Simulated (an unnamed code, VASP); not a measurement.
# SiTe2 in two plane-wave programs, part 2 of 2

Aim: how closely do two programs agree when they are given the same cell, functional and k mesh? The cell is taken from a series of runs on this material, whose earlier steps may have relaxed, scaled, displaced or heated it; both programs get it as it stands.

VASP 6.6.1 and the unnamed code.

So far: Starting point; the unnamed code: zone-centre phonons, PBE.

**3. VASP: zone-centre phonons, PBE**

Level of this step: PBE; plane waves and PAW (Si, Te) (VASP).

The same cell, functional, mesh and smearing now go to VASP, with its own data sets.

Lines of VASP's logs that name or quote its potential files are left out.

Contents of INCAR:

```
SYSTEM = SiTe2
PREC = Accurate
ENCUT = 500
EDIFF = 1E-08
NELM = 120
ISMEAR = 1
SIGMA = 0.2
LREAL = .FALSE.
ALGO = Normal
GGA = PE
NBANDS = 14
LORBIT = 11
LWAVE = .FALSE.
LCHARG = .FALSE.
ISIF = 2
LDIPOL = .TRUE.
IDIPOL = 3
DIPOL = 0.5 0.5 0.323
LVHAR = .TRUE.
IBRION = 8
LASPH = .TRUE.
GGA_COMPAT = .FALSE.
NELMDL = -8
KPAR = 2
```

Contents of POSCAR:

```
SiTe2
1.0
    3.6496020648      0.0000000000      0.0000000000
   -1.8248010324      3.0986746096      0.0000000000
    0.0000000000      0.0000000000     31.0000000000
Si Te
1 2
Direct
    0.3311794687      0.6623589373      0.3225806452
    0.6677435990      0.3354871980      0.3836495810
    0.6677435990      0.3354871980      0.2615117094
```

Contents of KPOINTS:

```
Automatic mesh
0
Gamma
15 15 1
0 0 0
```

Potentials, in the order of the species: Si and Te (PBE family, release 64).

Started as:

```
$ mpirun -np 2 vasp_std
```

Numbers of over 12 decimals in the logs are rounded to 6 here.

What it wrote:

```text
[banner, memory and clock lines left out]
running    2 mpi-ranks, on    1 nodes
 distrk:  each k-point on    1 cores,    2 groups
 distr:  one band on    1 cores,    1 groups

 POSCAR found type information on POSCAR SiTe
 POSCAR found :  2 types and       3 ions
 LDA part: xc-table for (Slater+PW92), standard interpolation
 POSCAR, INCAR and KPOINTS ok, starting setup
 FFT: planning ... GRIDC
 FFT: planning ... GRID_SOFT
 FFT: planning ... GRID
 WAVECAR not read
 entering main loop
       N       E                     dE             d eps       ncg     rms          rms(c)
DAV:   1     0.101915106411E+03    0.10192E+03   -0.43151E+03  1792   0.739E+02
DAV:   2    -0.114712654511E+01   -0.10306E+03   -0.94414E+02  2952   0.121E+02
DAV:   3    -0.106272086946E+02   -0.94801E+01   -0.93335E+01  2450   0.463E+01
DAV:   4    -0.108920951285E+02   -0.26489E+00   -0.26440E+00  2430   0.967E+00
DAV:   5    -0.109012121414E+02   -0.91170E-02   -0.91165E-02  2886   0.188E+00
DAV:   6    -0.109013495904E+02   -0.13745E-03   -0.13745E-03  2568   0.182E-01
DAV:   7    -0.109013539581E+02   -0.43677E-05   -0.43676E-05  2906   0.317E-02
DAV:   8    -0.109013540542E+02   -0.96108E-07   -0.96034E-07  2592   0.360E-03    0.831E+00
DAV:   9    -0.108276885540E+02    0.73666E-01   -0.89753E-02  2266   0.220E+00    0.461E+00
DAV:  10    -0.108170216601E+02    0.10667E-01   -0.44928E-02  2464   0.122E+00    0.622E-01
DAV:  11    -0.108167616365E+02    0.26002E-03   -0.36570E-03  2394   0.382E-01    0.292E-01
DAV:  12    -0.108164696719E+02    0.29196E-03   -0.54403E-04  2520   0.139E-01    0.100E-01
DAV:  13    -0.108163710567E+02    0.98615E-04   -0.10232E-04  2422   0.579E-02    0.201E-02
DAV:  14    -0.108163799233E+02   -0.88667E-05   -0.30523E-05  2424   0.269E-02    0.207E-02
[...]
DAV:  21    -0.108166625842E+02   -0.42762E-05   -0.64453E-08  2204   0.774E-04    0.146E-04
DAV:  22    -0.108166641057E+02   -0.15216E-05   -0.28214E-08  2218   0.476E-04    0.306E-04
DAV:  23    -0.108166657237E+02   -0.16180E-05   -0.25648E-08  2078   0.405E-04    0.137E-04
DAV:  24    -0.108166659974E+02   -0.27368E-06   -0.28453E-10  1720   0.958E-05    0.423E-05
DAV:  25    -0.108166663446E+02   -0.34724E-06   -0.20945E-09  1474   0.141E-04    0.850E-05
DAV:  26    -0.108166663672E+02   -0.22579E-07    0.38597E-10  1734   0.476E-05    0.417E-05
DAV:  27    -0.108166663995E+02   -0.32316E-07    0.48501E-10  1378   0.368E-05    0.146E-05
DAV:  28    -0.108166664059E+02   -0.63253E-08    0.58732E-10  1538   0.173E-05
   1 F= -.10816666E+02 E0= -.10817461E+02  d E =0.238279E-02
 Linear response reoptimize wavefunctions to high precision
DAV:   1    -0.108166664061E+02   -0.22419E-09    0.60918E-10  1738   0.675E-06
DAV:   2    -0.108166664061E+02   -0.10004E-10    0.61266E-10  1466   0.314E-06
 Linear response DOF=           6
 Linear response progress:
  Degree of freedom:   1/  6
       N       E                     dE             d eps       ncg     rms          rms(c)
RMM:   1    -0.164095140010E-01   -0.16410E-01    0.57611E-03  7328   0.732E-01
RMM:   2    -0.148423880092E-01    0.15671E-02   -0.10384E-03  5043   0.178E-01    0.656E-02
RMM:   3    -0.148348467101E-01    0.75413E-05   -0.46346E-05  5002   0.421E-02    0.374E-02
RMM:   4    -0.148477427403E-01   -0.12896E-04   -0.16033E-05  5131   0.249E-02    0.453E-03
RMM:   5    -0.148408723441E-01    0.68704E-05   -0.91019E-07  5401   0.645E-03    0.176E-03
RMM:   6    -0.148358670055E-01    0.50053E-05   -0.82156E-08  5468   0.159E-03    0.572E-04
RMM:   7    -0.148361269809E-01   -0.25998E-06   -0.89059E-09  5431   0.584E-04    0.134E-04
RMM:   8    -0.148367335087E-01   -0.60653E-06   -0.21092E-09  5599   0.192E-04    0.333E-05
RMM:   9    -0.148366246097E-01    0.10890E-06    0.22461E-09  5631   0.681E-05    0.138E-05
RMM:  10    -0.148365797119E-01    0.44898E-07   -0.20421E-09  5777   0.197E-05    0.282E-06
RMM:  11    -0.148365854017E-01   -0.56898E-08   -0.27776E-09  5526   0.934E-06    0.690E-07
 first order change of Fermi-energy   0.13529E-04
 force on displaced ion       1 direction 1 :  -2.045   0.003   0.000
 Linear response progress:
  Degree of freedom:   2/  6
       N       E                     dE             d eps       ncg     rms          rms(c)
RMM:   1    -0.162713906119E-01   -0.16271E-01    0.34469E-03  4136   0.722E-01
RMM:   2    -0.145983321070E-01    0.16731E-02   -0.10303E-03  2852   0.176E-01    0.628E-02
RMM:   3    -0.145825157551E-01    0.15816E-04   -0.44788E-05  2853   0.413E-02    0.360E-02
RMM:   4    -0.145836590958E-01   -0.11433E-05   -0.14560E-05  2945   0.239E-02    0.438E-03
RMM:   5    -0.145778266037E-01    0.58325E-05   -0.82055E-07  3114   0.599E-03    0.173E-03
RMM:   6    -0.145728422172E-01    0.49844E-05   -0.84460E-08  3066   0.162E-03    0.500E-04
RMM:   7    -0.145729153866E-01   -0.73169E-07   -0.77877E-09  3129   0.552E-04    0.140E-04
RMM:   8    -0.145735391850E-01   -0.62380E-06   -0.20938E-09  3116   0.198E-04    0.400E-05
RMM:   9    -0.145734745781E-01    0.64607E-07    0.37277E-09  3208   0.644E-05    0.145E-05
RMM:  10    -0.145733916985E-01    0.82880E-07    0.12551E-09  3250   0.268E-05    0.546E-06
RMM:  11    -0.145734008544E-01   -0.91559E-08   -0.17752E-09  3297   0.134E-05    0.353E-06
 first order change of Fermi-energy  -0.49062E-01
[...]
RMM:   8    -0.296464617034E-01    0.53987E-06   -0.13983E-07  3149   0.288E-03    0.175E-03
RMM:   9    -0.296621138916E-01   -0.15652E-04   -0.72162E-07  3242   0.305E-03    0.921E-04
RMM:  10    -0.296700667279E-01   -0.79528E-05   -0.37937E-07  3186   0.199E-03    0.524E-04
[... 3 lines left out ...]
RMM:  14    -0.296760996662E-01    0.44379E-06   -0.20977E-08  3426   0.353E-04    0.324E-05
RMM:  15    -0.296753928351E-01    0.70683E-06   -0.31816E-08  3428   0.231E-04    0.419E-05
RMM:  16    -0.296749659373E-01    0.42690E-06   -0.32626E-08  3460   0.101E-04    0.214E-05
RMM:  17    -0.296746966127E-01    0.26932E-06   -0.83892E-08  3362   0.524E-05    0.378E-06
RMM:  18    -0.296746495720E-01    0.47041E-07   -0.83708E-08  3232   0.201E-05    0.235E-06
RMM:  19    -0.296746383589E-01    0.11213E-07   -0.46895E-08  3002   0.152E-05    0.150E-06
RMM:  20    -0.296746484396E-01   -0.10081E-07   -0.57219E-08  2982   0.118E-05    0.973E-07
RMM:  21    -0.296746784226E-01   -0.29983E-07   -0.52446E-08  2646   0.930E-06    0.800E-07
RMM:  22    -0.296746953514E-01   -0.16929E-07   -0.55854E-08  2106   0.822E-06    0.502E-07
RMM:  23    -0.296747105940E-01   -0.15243E-07   -0.45486E-08  2464   0.860E-06    0.270E-07
RMM:  24    -0.296747147829E-01   -0.41890E-08   -0.55103E-08  1806   0.783E-06    0.228E-07
 first order change of Fermi-energy  -0.16396E-01
 force on displaced ion       1 direction 3 :   0.000  -0.001   2.125
 Linear response progress:
  Degree of freedom:   4/  6
       N       E                     dE             d eps       ncg     rms          rms(c)
RMM:   1    -0.384381135601E-01   -0.38438E-01    0.29091E-02  7439   0.979E-01
RMM:   2    -0.380403718043E-01    0.39774E-03   -0.16832E-03  5121   0.258E-01    0.460E-02
RMM:   3    -0.380632737857E-01   -0.22902E-04   -0.95498E-05  5123   0.591E-02    0.349E-02
RMM:   4    -0.380650485246E-01   -0.17747E-05   -0.86558E-06  5438   0.191E-02    0.198E-02
RMM:   5    -0.380728389505E-01   -0.77904E-05   -0.28400E-06  5211   0.114E-02    0.226E-03
RMM:   6    -0.380691881818E-01    0.36508E-05   -0.49009E-08  5644   0.289E-03    0.884E-04
RMM:   7    -0.380669158677E-01    0.22723E-05    0.23924E-07  5528   0.783E-04    0.432E-04
RMM:   8    -0.380664264433E-01    0.48942E-06    0.15250E-07  5516   0.302E-04    0.217E-04
RMM:   9    -0.380665911311E-01   -0.16469E-06    0.59284E-08  5721   0.129E-04    0.580E-05
RMM:  10    -0.380667664597E-01   -0.17533E-06    0.15252E-08  5882   0.482E-05    0.141E-05
RMM:  11    -0.380667904779E-01   -0.24018E-07    0.86206E-09  5739   0.198E-05    0.346E-06
RMM:  12    -0.380667944818E-01   -0.40039E-08    0.56753E-09  5979   0.639E-06    0.136E-06
 first order change of Fermi-energy  -0.64230E-04
 force on displaced ion       2 direction 1 :  -1.068  -0.009   0.002
 Linear response progress:
  Degree of freedom:   5/  6
       N       E                     dE             d eps       ncg     rms          rms(c)
RMM:   1    -0.378278832116E-01   -0.37828E-01    0.27498E-02  4247   0.966E-01
RMM:   2    -0.374236108170E-01    0.40427E-03   -0.16514E-03  2901   0.253E-01    0.439E-02
RMM:   3    -0.374369754691E-01   -0.13365E-04   -0.88485E-05  2894   0.579E-02    0.331E-02
RMM:   4    -0.374337430175E-01    0.32325E-05   -0.76134E-06  3084   0.185E-02    0.196E-02
RMM:   5    -0.374356159667E-01   -0.18729E-05   -0.65128E-06  3112   0.118E-02    0.572E-03
RMM:   6    -0.374308916526E-01    0.47243E-05    0.18340E-06  3122   0.416E-03    0.166E-03
RMM:   7    -0.374267035588E-01    0.41881E-05    0.26663E-08  3089   0.143E-03    0.579E-04
RMM:   8    -0.374243434231E-01    0.23601E-05    0.55396E-08  3211   0.525E-04    0.139E-04
RMM:   9    -0.374244613844E-01   -0.11796E-06    0.25511E-08  3262   0.145E-04    0.831E-05
RMM:  10    -0.374246706760E-01   -0.20929E-06    0.59988E-09  3156   0.649E-05    0.162E-05
RMM:  11    -0.374246768841E-01   -0.62081E-08    0.80920E-09  3294   0.230E-05    0.434E-06
 first order change of Fermi-energy   0.24270E-01
 force on displaced ion       2 direction 2 :  -0.000  -1.148   0.111
 Linear response progress:
  Degree of freedom:   6/  6
       N       E                     dE             d eps       ncg     rms          rms(c)
RMM:   1    -0.890912472100E-01   -0.89091E-01    0.24085E-01  5182   0.158E+00
RMM:   2    -0.855301222610E-01    0.35611E-02   -0.43445E-03  3076   0.543E-01    0.323E-01
RMM:   3    -0.959488704028E-01   -0.10419E-01   -0.16955E-02  3610   0.376E-01    0.488E-01
[... 15 lines left out ...]
RMM:  19    -0.757721438816E-01    0.19242E-06   -0.79414E-08  3357   0.328E-05    0.660E-06
RMM:  20    -0.757720210878E-01    0.12279E-06   -0.54955E-08  3413   0.203E-05    0.509E-06
RMM:  21    -0.757720160528E-01    0.50350E-08   -0.53209E-08  3165   0.152E-05    0.221E-06
 first order change of Fermi-energy   0.61863E+00
 force on displaced ion       2 direction 3 :   0.000   0.093  -6.731
 Linear response finished
```

Hardware: 2 MPI ranks of Intel Xeon 6975P-C (Granite Rapids), shared host.

Parts of OUTCAR (step 3):

```text
ion  position               nearest neighbor table
   1  0.331  0.662  0.323-   2 2.82   3 2.82   2 2.82   3 2.82   2 2.82   3 2.82
   2  0.668  0.335  0.384-   1 2.82   1 2.82   1 2.82
   3  0.668  0.335  0.262-   1 2.82   1 2.82   1 2.82

  LATTYP: Found a base centered orthorhombic cell.
 ALAT       =     3.6496020648
 B/A-ratio  =     1.6980890270
 C/A-ratio  =     8.4940767376

 Subroutine GETGRP returns: Found  4 space group operations
 (whereof  2 operations were pure point group operations)

The static configuration has the point symmetry C_1h.
 The point group associated with its full space group is C_2v.

 Found     64 irreducible k-points:

   k-points           NKPTS =     64   k-points in BZ     NKDIM =     64   number of bands    NBANDS=     14

   dimension x,y,z NGX =    28 NGY =   28 NGZ =  240
   dimension x,y,z NGXF=    56 NGYF=   56 NGZF=  480

   ENCUT  =  500.0 eV  36.75 Ry    6.06 a.u.   6.65  6.56 56.52*2*pi/ulx,y,z

   NELECT =      16.0000    total number of electrons

 k-points in reciprocal lattice and weights: Automatic mesh
   0.00000000  0.00000000  0.00000000       0.004
   0.06666667  0.00000000  0.00000000       0.018
   0.13333333  0.00000000  0.00000000       0.018
   0.20000000  0.00000000  0.00000000       0.018
   0.26666667  0.00000000  0.00000000       0.018
   0.33333333  0.00000000  0.00000000       0.018
   0.40000000  0.00000000  0.00000000       0.018
   0.46666667  0.00000000  0.00000000       0.018
   0.00000000  0.06666667  0.00000000       0.009
[...]
0.00000000  0.46666667  0.00000000       0.009
   0.06666667  0.46666667  0.00000000       0.009

 dipolmoment           0.000000      0.000000     -0.000000 electrons x Angstroem

 average (electrostatic) potential at core
       1 -92.1676       2 -96.7278       3 -96.7278

  Total       -0.5828847     -0.5345161      0.0200082      0.0000000      0.0000000      0.0000000
  in kB       -2.6638516     -2.4428015      0.0914397      0.0000000      0.0000000      0.0000000
  external PRESSURE =      -1.6717378 kB  Pullay stress =       0.0000000 kB

  energy-cutoff  :      500.00
  volume of cell :      350.58
      direct lattice vectors                 reciprocal lattice vectors
     3.649602065  0.000000000  0.000000000     0.274002475  0.161359311  0.000000000
    -1.824801032  3.098674610  0.000000000     0.000000000  0.322718622  0.000000000
     0.000000000  0.000000000 31.000000000     0.000000000  0.000000000  0.032258065

 POSITION                                       TOTAL-FORCE (eV/Angst)
 -----------------------------------------------------------------------------------
      0.00000      2.05243     10.00000         0.000000      0.000258      0.000000
      1.82480      1.03957     11.89314         0.000000     -0.000129      0.006566
      1.82480      1.03957      8.10686         0.000000     -0.000129     -0.006566
 -----------------------------------------------------------------------------------
    total drift:                                0.000000     -0.000124      0.000001

 Eigenvectors and eigenvalues of the dynamical matrix
 ----------------------------------------------------

   1 f  =    4.658975 THz    29.273204 2PiTHz  155.406680 cm-1    19.267964 meV
             X         Y         Z           dx          dy          dz
      0.000000  2.052435 10.000000     0.000000   -0.942133    0.000000
      1.824801  1.039566 11.893137    -0.000000    0.221022   -0.085682
      1.824801  1.039566  8.106863    -0.000000    0.221022    0.085682

   2 f  =    4.582381 THz    28.791947 2PiTHz  152.851765 cm-1    18.951195 meV
             X         Y         Z           dx          dy          dz
      0.000000  2.052435 10.000000     0.000000   -0.000000   -0.400064
      1.824801  1.039566 11.893137    -0.000000   -0.002486    0.648049
      1.824801  1.039566  8.106863    -0.000000    0.002486    0.648049

   3 f  =    4.444948 THz    27.928433 2PiTHz  148.267510 cm-1    18.382820 meV
             X         Y         Z           dx          dy          dz
      0.000000  2.052435 10.000000     0.948965    0.000000    0.000000
      1.824801  1.039566 11.893137    -0.223007   -0.000000   -0.000000
      1.824801  1.039566  8.106863    -0.223007   -0.000000   -0.000000

   4 f  =    3.488785 THz    21.920685 2PiTHz  116.373354 cm-1    14.428451 meV
             X         Y         Z           dx          dy          dz
      0.000000  2.052435 10.000000     0.000000    0.115088   -0.000000
      1.824801  1.039566 11.893137    -0.000000   -0.026811   -0.701896
      1.824801  1.039566  8.106863     0.000000   -0.026811    0.701896

   5 f  =    1.502847 THz     9.442665 2PiTHz   50.129575 cm-1     6.215272 meV
             X         Y         Z           dx          dy          dz
      0.000000  2.052435 10.000000     0.000000   -0.000000   -0.001267
      1.824801  1.039566 11.893137    -0.000000   -0.707099   -0.003104
      1.824801  1.039566  8.106863     0.000000    0.707099   -0.003104

   6 f  =    1.458193 THz     9.162094 2PiTHz   48.640068 cm-1     6.030597 meV
             X         Y         Z           dx          dy          dz
      0.000000  2.052435 10.000000     0.000000    0.000000    0.000000
      1.824801  1.039566 11.893137     0.707107   -0.000000   -0.000000
      1.824801  1.039566  8.106863    -0.707107    0.000000    0.000000

   7 f/i=    0.000880 THz     0.005527 2PiTHz    0.029340 cm-1     0.003638 meV
             X         Y         Z           dx          dy          dz
      0.000000  2.052435 10.000000     0.000000   -0.314864    0.000000
      1.824801  1.039566 11.893137     0.000000   -0.671141   -0.000177
      1.824801  1.039566  8.106863     0.000000   -0.671141    0.000177

   8 f/i=    0.002408 THz     0.015133 2PiTHz    0.080337 cm-1     0.009960 meV
             X         Y         Z           dx          dy          dz
      0.000000  2.052435 10.000000     0.315380    0.000000   -0.000000
      1.824801  1.039566 11.893137     0.671020    0.000000    0.000000
      1.824801  1.039566  8.106863     0.671020    0.000000   -0.000000

   9 f/i=    5.100921 THz    32.050034 2PiTHz  170.148419 cm-1    21.095706 meV
             X         Y         Z           dx          dy          dz
      0.000000  2.052435 10.000000    -0.000000    0.000000   -0.916486
      1.824801  1.039566 11.893137    -0.000000    0.002063   -0.282882
      1.824801  1.039566  8.106863    -0.000000   -0.002063   -0.282882

 ELASTIC MODULI CONTR FROM IONIC RELAXATION (kBar)
 Direction    XX          YY          ZZ          XY          YZ          ZX
 --------------------------------------------------------------------------------
 XX         -15.1282    -12.5749    -52.2604      0.0000     -0.0000      0.0000
 YY         -12.5749    -36.3736    -72.3144      0.0000      0.0000      0.0000
 ZZ         -52.2604    -72.3144   -212.6974      0.0000      0.0000      0.0000
 XY           0.0000      0.0000      0.0000    -24.1089     -0.0000      0.0000
 YZ          -0.0000      0.0000      0.0000     -0.0000     -0.0108     -0.0000
 ZX           0.0000      0.0000      0.0000      0.0000     -0.0000    -67.9917
 --------------------------------------------------------------------------------

 vacuum level on the upper side and lower side of the slab         2.636         2.636
```

Energies printed during the response cycles are not total energies of the cell.

**4. Comparison**

Known differences besides the potentials themselves: the unnamed code cuts the interaction across the vacuum, VASP repeats the sheet with a dipole correction (LDIPOL); the data sets hold 36 valence electrons in the unnamed code (on its PAW soft_1 files) and 16 in VASP; the cutoff is 420 eV in the unnamed code and 500 eV in VASP. Total energies have different zeros and are not compared.

The two programs side by side:

```
                              quantity  unnamed   VASP  difference
frequency 1 of the sorted lists (cm⁻¹)     0.0  -170.1      +170.1
```

That frequency is where the two lists differ most. Here are all the zone-centre modes by rising frequency (cm⁻¹; imaginary ones negative). Three are rigid translations and should lie at zero:

| program | modes |
| --- | --- |
| unnamed code | 0.0, 0.0, 0.0, 47.3, 47.8, 115.9, 139.3, 146.8, 154.2 |
| VASP | -170.1, -0.1, 0.0, 48.6, 50.1, 116.4, 148.3, 152.9, 155.4 |

Not compared: the zone-centre modes one by one (VASP has an acoustic mode far from zero). Where the cell holds vacuum, a pressure given here is an average over it and none of the material.

**5. Outcome**

```json
{
  "difference in frequency 1 of the sorted lists (zone-centre phonons, PBE)": "170 cm⁻¹"
}
```

In words: The difference in frequency 1 of the sorted lists is 170 cm⁻¹ (zone-centre phonons, PBE). The data sets hold unlike numbers of valence electrons (36 in the unnamed code and 16 in VASP), so part of the differences may come from the potentials. What causes the difference of the zone-centre phonons, PBE pair stays open here. Such differences can come from data sets, numerical settings and the points named under the comparisons, not from the functional's error against experiment.

**Correction: the dipole correction in a response run**

The input of VASP's phonon run in step 3 combines linear response (IBRION = 8) with the dipole correction (LDIPOL). VASP doesn't warn of that, but in this version the combination can spoil the modes that move atoms along the normal. The modes show it: a free slab can be moved in any direction at no cost, so three of them must be zero, yet only two lie within 10 cm⁻¹ of zero.

The rerun leaves the dipole correction out. Changes to INCAR:

```diff
-LDIPOL = .TRUE.
-IDIPOL = 3
-DIPOL = 0.5 0.5 0.323
-LVHAR = .TRUE.
-KPAR = 2
+KPAR = 8
```

KPAR shares the k points among the ranks. The runs side by side:

| run | LDIPOL |
| --- | --- |
| first run | on |
| rerun | off |
| finite displacements | on |

The modes in cm⁻¹, with imaginary ones negative and each column sorted, so that a row need not be the same vibration throughout:

| no. | first run | rerun | finite displacements | unnamed code, unchanged |
| --- | --- | --- | --- | --- |
| 1 | -170.1 | -0.1 | 0.0 | 0.0 |
| 2 | -0.1 | 0.0 | 0.0 | 0.0 |
| 3 | 0.0 | 0.0 | 0.0 | 0.0 |
| 4 | 48.6 | 48.6 | 47.6 | 47.3 |
| 5 | 50.1 | 50.1 | 48.2 | 47.8 |
| 6 | 116.4 | 116.4 | 116.4 | 115.9 |
| 7 | 148.3 | 143.5 | 141.7 | 139.3 |
| 8 | 152.9 | 148.3 | 148.4 | 146.8 |
| 9 | 155.4 | 155.4 | 155.3 | 154.2 |

Finite displacements (IBRION = 6) are an independent check, and do work with the dipole correction. Row by row, the rerun and that check differ by at most 2.0 cm⁻¹. Differences are taken before rounding. The first run was on 2 MPI ranks of Intel Xeon 6975P-C (Granite Rapids), shared host. The new runs used another build of VASP 6.6.1, on 8 MPI ranks of AMD EPYC (Zen 4) in a virtual machine, shared host.

Row by row, the first run and the rerun differ most at no. 1 (-170.1 against -0.1 cm⁻¹). Row by row, the rerun and the unnamed code differ by at most 4.3 cm⁻¹. These values supersede the first ones. Other numbers and conclusions above still rest on the first settings, and may be off too.

[Lines on the potential files, build, host, timing and source positions are cut from VASP's logs without a mark.]

[Logs are printed without paths, hosts, clocks, repeated set-up lines and the standing remarks that a program may print on its own settings, such as how far it seeks lower states.]

[Hosts, paths, dates, database ids (printed as entryN), source tags and the programs' standing remarks are cut or masked in the printed files.]

[VASP runs that did not converge can be left out without a line of their own.]
